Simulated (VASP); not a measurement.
# RbTe4 (P4/mmm) in VASP: notebook, part 3 of 3

VASP 6.6.1.

## Step 5: Relaxation of cell and atoms, PBE+D3(BJ)

This run uses another cell than the first one, of 36.75 Å³/atom, 0.997 times its volume.

Input file INCAR:

```
PREC     = Accurate       # precision mode
ENCUT    = 600            # plane-wave cutoff, eV
EDIFF    = 1E-6           # SCF threshold, eV
ISMEAR   = 0              # smearing method
SIGMA    = 0.1            # smearing width, eV
LREAL    = F              # projectors in reciprocal space
LASPH    = T              # aspherical terms in the spheres
NELM     = 80             # most SCF steps
ALGO     = Normal         # electronic algorithm
ISIF     = 3              # what is computed and relaxed
LWAVE    = F              # write WAVECAR
LCHARG   = F              # write CHGCAR
GGA      = PE             # functional
IVDW     = 12             # dispersion correction
IBRION   = 2              # ionic algorithm
NSW      = 100            # ionic steps
EDIFFG   = -0.01          # ionic threshold
```

Input file KPOINTS:

```
regular mesh
0
Gamma
  8 8 4
```

Input file POSCAR:

```
RbTe4
1.0
    4.3757280971      0.0000000000      0.0000000000
    0.0000000000      4.3757280971      0.0000000000
    0.0000000000      0.0000000000      9.5968026913
Rb Te
1 4
Direct
    0.5000000000      0.5000000000      0.0000000000
    0.5000000000      0.0000000000      0.6886866170
    0.0000000000      0.5000000000      0.6886866170
    0.5000000000      0.0000000000      0.3113133830
    0.0000000000      0.5000000000      0.3113133830
```

Potentials or basis: VASP PAW PBE potentials, release 64 (Rb_sv, Te).

The run is started by

```console
$ cat potpaw_PBE.64/Rb_sv/POTCAR potpaw_PBE.64/Te/POTCAR > POTCAR
$ mpirun -np 1 vasp_std > vasp.out
```

OUTCAR:

```text
PREC = Accurate
   ENCUT = 600
   EDIFF = 1E-6
   ISMEAR = 0
   LREAL = F
   LASPH = T
   NELM = 80
   ISIF = 3
   GGA = PE
   IVDW = 12
   IBRION = 2
   NSW = 100
   EDIFFG = -0.01
 IVDW          = 12

 ion  position               nearest neighbor table
   1  0.500  0.500  0.000-   2 3.70   3 3.70   4 3.70   5 3.70   2 3.70   4 3.70   3 3.70   5 3.70

   2  0.500  0.000  0.689-   3 3.09   3 3.09   3 3.09   3 3.09   4 3.62   1 3.70   1 3.70
   3  0.000  0.500  0.689-   2 3.09   2 3.09   2 3.09   2 3.09   5 3.62   1 3.70   1 3.70
   4  0.500  0.000  0.311-   5 3.09   5 3.09   5 3.09   5 3.09   2 3.62   1 3.70   1 3.70
   5  0.000  0.500  0.311-   4 3.09   4 3.09   4 3.09   4 3.09   3 3.62   1 3.70   1 3.70

  LATTYP: Found a simple tetragonal cell.
 ALAT       =     4.3757280971
 C/A-ratio  =     2.1931899054

  Lattice vectors:

 A1 = (   4.3757280971,   0.0000000000,   0.0000000000)
 A2 = (   0.0000000000,   4.3757280971,   0.0000000000)
 A3 = (   0.0000000000,   0.0000000000,   9.5968026913)

Analysis of symmetry for initial positions (statically):
=====================================================================
 Subroutine PRICEL returns:
 Original cell was already a primitive cell.

 Routine SETGRP: Setting up the symmetry group for a
 simple tetragonal supercell.

 Subroutine GETGRP returns: Found 16 space group operations
 (whereof 16 operations were pure point group operations)
 out of a pool of 16 trial point group operations.

The static configuration has the point symmetry D_4h.

[... 156 lines left out ...]
   NGX = 17   NGY = 17   NGZ = 39

--------------------------------------- Ionic step        1  -------------------------------------------

 number of electron      33.0000002 magnetization

 Free energy of the ion-electron system (eV)
  ---------------------------------------------------
  ext. energy  EPLUGINS =         0.00000000
  ---------------------------------------------------
  free energy    TOTEN  =       -14.86120924 eV

  energy without entropy =      -14.85388672  energy(sigma->0) =      -14.85754798

------------------------ aborting loop because EDIFF is reached ----------------------------------------

 Edisp (eV)   -1.81535

 E8    (eV) :    -0.8632
[... 163 lines left out ...]
--------------------------------------- Ionic step        5  -------------------------------------------

 number of electron      33.0000002 magnetization

 Free energy of the ion-electron system (eV)
  ---------------------------------------------------
  ext. energy  EPLUGINS =         0.00000000
  ---------------------------------------------------
  free energy    TOTEN  =       -14.88529875 eV

  energy without entropy =      -14.87982516  energy(sigma->0) =      -14.88256196

 E-fermi :   4.3029     XC(G=0):  -8.4199

 val. band max:        4.2410080048   @ k =   0.3750   0.0000   0.5000
 cond. band min:       4.3072690028   @ k =   0.2500   0.2500   0.5000
 fundamental gap:      0.0662609980
 Fermi energy:         4.3029422443

 k-point     1 :       0.0000    0.0000    0.0000
  band No.  band energies     occupation
      1     -23.0259      2.00000
      2      -8.6545      2.00000
      3      -8.4946      2.00000
      4      -7.0999      2.00000
      5      -7.0999      2.00000
      6      -6.9530      2.00000
[... 541 lines left out ...]
     19       4.9781      0.00000
     20       5.0662      0.00000

 [... further k-points ...]

------------------------ aborting loop because EDIFF is reached ----------------------------------------

 Edisp (eV)   -1.80683

 E8    (eV) :    -0.8590
[... 28 lines left out ...]
  FREE ENERGIE OF THE ION-ELECTRON SYSTEM (eV)
  ---------------------------------------------------
  free  energy   TOTEN  =       -16.6921301738 eV

  energy  without entropy=      -16.6866565856  energy(sigma->0) =      -16.68939338

 reached required accuracy - stopping structural energy minimisation
```

OSZICAR:

```text
N       E                     dE             d eps       ncg     rms          rms(c)
DAV:   1     0.202595942038E+03    0.20260E+03   -0.13547E+04  1800   0.148E+03
DAV:   2     0.367169403895E+01   -0.19892E+03   -0.19333E+03  2480   0.231E+02
DAV:   3    -0.140994903393E+02   -0.17771E+02   -0.17411E+02  2336   0.723E+01
DAV:   4    -0.148912555856E+02   -0.79177E+00   -0.78510E+00  2816   0.135E+01
[... 39 lines left out ...]
DAV:   2    -0.148854822572E+02    0.41935E-03   -0.72886E-04  1920   0.145E-01    0.624E-02
DAV:   3    -0.148853126813E+02    0.16958E-03   -0.34026E-04  1896   0.840E-02    0.216E-02
DAV:   4    -0.148853004852E+02    0.12196E-04   -0.41425E-05  2464   0.282E-02    0.346E-02
DAV:   5    -0.148852992579E+02    0.12273E-05   -0.26784E-06  1476   0.118E-02    0.892E-03
DAV:   6    -0.148852987526E+02    0.50529E-06   -0.15407E-06  1168   0.683E-03
   5 F= -.16692130E+02 E0= -.16689393E+02  d E =-.226409E-02
```

CONTCAR:

```text
RbTe4
   1.00000000000000
     4.3478674601065341    0.0000000000000000    0.0000000000000000
     0.0000000000000000    4.3478674601065341    0.0000000000000000
     0.0000000000000000   -0.0000000000000000    9.7644621345446758
  Rb              Te
     1     4
Direct
     0.5000000000000000    0.5000000000000000    1.0000000000000000
     0.5000000000000000    0.0000000000000000    0.6889037579821611
     0.0000000000000000    0.5000000000000000    0.6889037579821611
     0.5000000000000000    0.0000000000000000    0.3110962420178389
     0.0000000000000000    0.5000000000000000    0.3110962420178389

  0.00000000E+00  0.00000000E+00  0.00000000E+00
  0.00000000E+00  0.00000000E+00  0.00000000E+00
  0.00000000E+00  0.00000000E+00  0.00000000E+00
  0.00000000E+00  0.00000000E+00  0.00000000E+00
  0.00000000E+00  0.00000000E+00  0.00000000E+00
```

Run time: 9.2 min. Hardware: 1 thread of Intel Xeon Platinum 8488C (Sapphire Rapids), shared host; peak memory 0.45 GiB.

Results:

- Free energy: -16.6921 eV
- Relaxed volume: 36.92 Å³/atom
- Relaxed cell: a = 4.348 Å, b = 4.348 Å, c = 9.764 Å, α = 90.00°, β = 90.00°, γ = 90.00°
- Space group after relaxing (to 0.05 Å): P4/mmm (No. 123)
- Energy gained by relaxing: 3.1 meV/atom
- Ionic steps: 5
- Pressure after relaxing: 0.0 GPa
- Largest force after relaxing: 0.004 eV/Å
- Dispersion energy per atom: -0.361 eV

Forces in eV/Å, atoms in the order of the input:
```
Rb   0.000  0.000  0.000
Te   0.000  0.000  0.004
Te   0.000  0.000  0.004
Te   0.000  0.000 -0.004
Te   0.000  0.000 -0.004
```

Step by step:
```
step  energy change (eV)  largest force (eV/Å)  pressure (GPa)  volume (Å³)
   1              0.0000                0.0275           -0.21       183.75
   2             -0.0133                0.0090            0.35       182.45
   3             -0.0133                0.0102            0.32       182.52
   4             -0.0155                0.0051            0.05       184.22
   5             -0.0156                0.0043           -0.01       184.59
```

Final structure:
```
Rb Te
1.0
     4.34787    0.00000    0.00000
     0.00000    4.34787    0.00000
     0.00000    0.00000    9.76446
Rb Te
1 4
Direct
  0.50000 0.50000 0.00000
  0.50000 0.00000 0.68890
  0.00000 0.50000 0.68890
  0.50000 0.00000 0.31110
  0.00000 0.50000 0.31110
```

Caveat: the bands computed are all filled at some k points, so no gap is given. The run has no spin-orbit coupling, so splittings on Te are missing.

## Step 6: Single point, PBE+D3(BJ)

This run uses another cell than the first one, of 37.10 Å³/atom, 1.006 times its volume.

Input file INCAR:

```
SYSTEM = RbTe4
PREC = Accurate
ENCUT = 520
EDIFF = 1E-6
ISMEAR = 0
SIGMA = 0.1
LREAL = .FALSE.
LASPH = .TRUE.
NELM = 60
ALGO = Fast
ISIF = 2
LWAVE = .FALSE.
LCHARG = .FALSE.
GGA = PE
IVDW = 12
NBANDS = 24
```

Input file KPOINTS:

```
Automatic mesh
0
G
  10 10 4
  0 0 0
```

Input file POSCAR:

```
RbTe4
1.0
    4.3558574946      0.0000000000      0.0000000000
    0.0000000000      4.3558574946      0.0000000000
    0.0000000000      0.0000000000      9.7766213575
Rb Te
1 4
Direct
    0.5000000000      0.5000000000      0.0000000000
    0.5000000000      0.0000000000      0.6902384165
    0.0000000000      0.5000000000      0.6902384165
    0.5000000000      0.0000000000      0.3097615835
    0.0000000000      0.5000000000      0.3097615835
```

Potentials or basis: VASP PAW PBE potentials, release 64 (Rb_sv, Te).

The run is started by

```console
$ cat potpaw_PBE.64/Rb_sv/POTCAR potpaw_PBE.64/Te/POTCAR > POTCAR
$ mpirun -np 1 vasp_std > vasp.out
```

Wall time 4.4 min (1 thread of Intel Xeon Platinum 8488C (Sapphire Rapids), shared host); peak memory 0.43 GiB.

The run converged. Its results:

| Quantity | Value |
| --- | --- |
| Free energy | -16.6540 eV |
| Pressure | 0.0 GPa |
| Band gap on the k mesh | none (metal or under the smearing width) |
| Dispersion energy per atom | -0.359 eV |

Stress tensor (GPa, compression positive):
```
-0.05  0.00  0.00
 0.00 -0.05  0.00
 0.00  0.00  0.06
```

Levels at points of the mesh, in eV from the Fermi level:
```csv
k point,band 14,band 15,band 16,band 17,band 18,band 19
"(0.00, 0.00, 0.00)",-2.31,-0.43,1.24,1.42,2.61,2.61
"(0.50, 0.00, 0.00)",-1.41,-1.35,-1.24,-1.18,-0.98,-0.91
"(0.50, 0.50, 0.00)",-2.14,-0.79,-0.79,2.13,2.88,4.27
"(0.00, 0.00, 0.50)",-2.88,-0.26,0.88,2.10,2.58,2.58
"(0.50, 0.00, 0.50)",-1.43,-1.29,-1.26,-1.23,-1.05,-1.05
"(0.50, 0.50, 0.50)",-2.27,-0.60,-0.60,2.57,3.35,3.67
```

Caveat: pairwise dispersion overbinds metals, which lowers pressure and volume. The run has no spin-orbit coupling, so splittings on Te are missing.

## Step 7: The runs side by side

| task | cell | k mesh | cutoff (eV) | mesh quality | gap on the mesh (eV) | pressure (GPa) | relaxed volume (Å³/atom) |
| --- | --- | --- | --- | --- | --- | --- | --- |
| relaxation of cell and atoms | relaxed | 10 × 10 × 4 | 600 | not flagged | - | 0.0 | 37.12 |
| single point | P4/mmm, 34.28 Å³/atom | 4 × 4 × 2 | 520 | coarse | none | 3.3 | - |
| single point | P4/mmm, 36.87 Å³/atom | 8 × 8 × 4 | 520 | not flagged | none | 0.0 | - |
| relaxation of cell and atoms | relaxed | 8 × 8 × 4 | 600 | not flagged | - | 0.0 | 36.92 |
| single point | P4/mmm, 37.1 Å³/atom | 10 × 10 × 4 | 520 | not flagged | none | 0.0 | - |

Alike in all rows: level PBE+D3(BJ); potentials or basis VASP PAW PBE potentials, release 64 (Rb_sv, Te); no spin polarisation; smearing gaussian 0.1 eV.

Caveats: some runs use coarse meshes; pairwise dispersion overbinds metals, which lowers pressure and volume (some runs); the bands computed are all filled at some k points, so no gap is given (some runs); forces of over 1 eV/Å show positions far from the minimum, so gaps and moduli don't describe the material at rest (some runs).

Total energies depend on the potentials used, so only differences within one code and one set of settings carry meaning.

In VASP's log, the TOTEN of an electronic step leaves out the dispersion correction, which the final TOTEN includes.

Follow-up:

The output of some of the VASP runs behind these results holds a warning:

```
Your highest band is occupied at some k-points! Unless you are
performing a calculation for an insulator or semiconductor, without
unoccupied bands, you have included TOO FEW BANDS!! Please increase
the parameter NBANDS in file INCAR to ensure that the highest band
is unoccupied at all k-points. It is always recommended to include
a few unoccupied bands to accelerate the convergence of
molecular-dynamics runs (even for insulators or semiconductors),
since the presence of unoccupied bands improves wavefunction
prediction and helps to suppress 'band-crossings'.
```

With so few bands the highest one wasn't always empty. A run without an empty band can't tell whether further states should be occupied, and if they should, its results are off.

The runs in the next table were repeated with the change shown and all else as before. The warning no longer appears. No other runs are compared here.

| run | change | quantity | first run | second run |
| --- | --- | --- | --- | --- |
| step 5: RbTe4, PBE+D3(BJ), 8×8×4 mesh | NBANDS default → 28 | relaxed volume per atom (Å³) | 36.92 | 36.90 |
| RbTe4, PBE+D3(BJ), 10×10×4 mesh; its input isn't in this part, but step 7 uses its results | NBANDS default → 28 | relaxed volume per atom (Å³) | 37.12 | 37.13 |

The values in the table hardly move, which could only be known by checking.

All runs used VASP 6.6.1, the later ones in a build with local bug fixes. The second runs took 6.6 min to 43 min each on one core of an Intel Xeon, on a shared host.
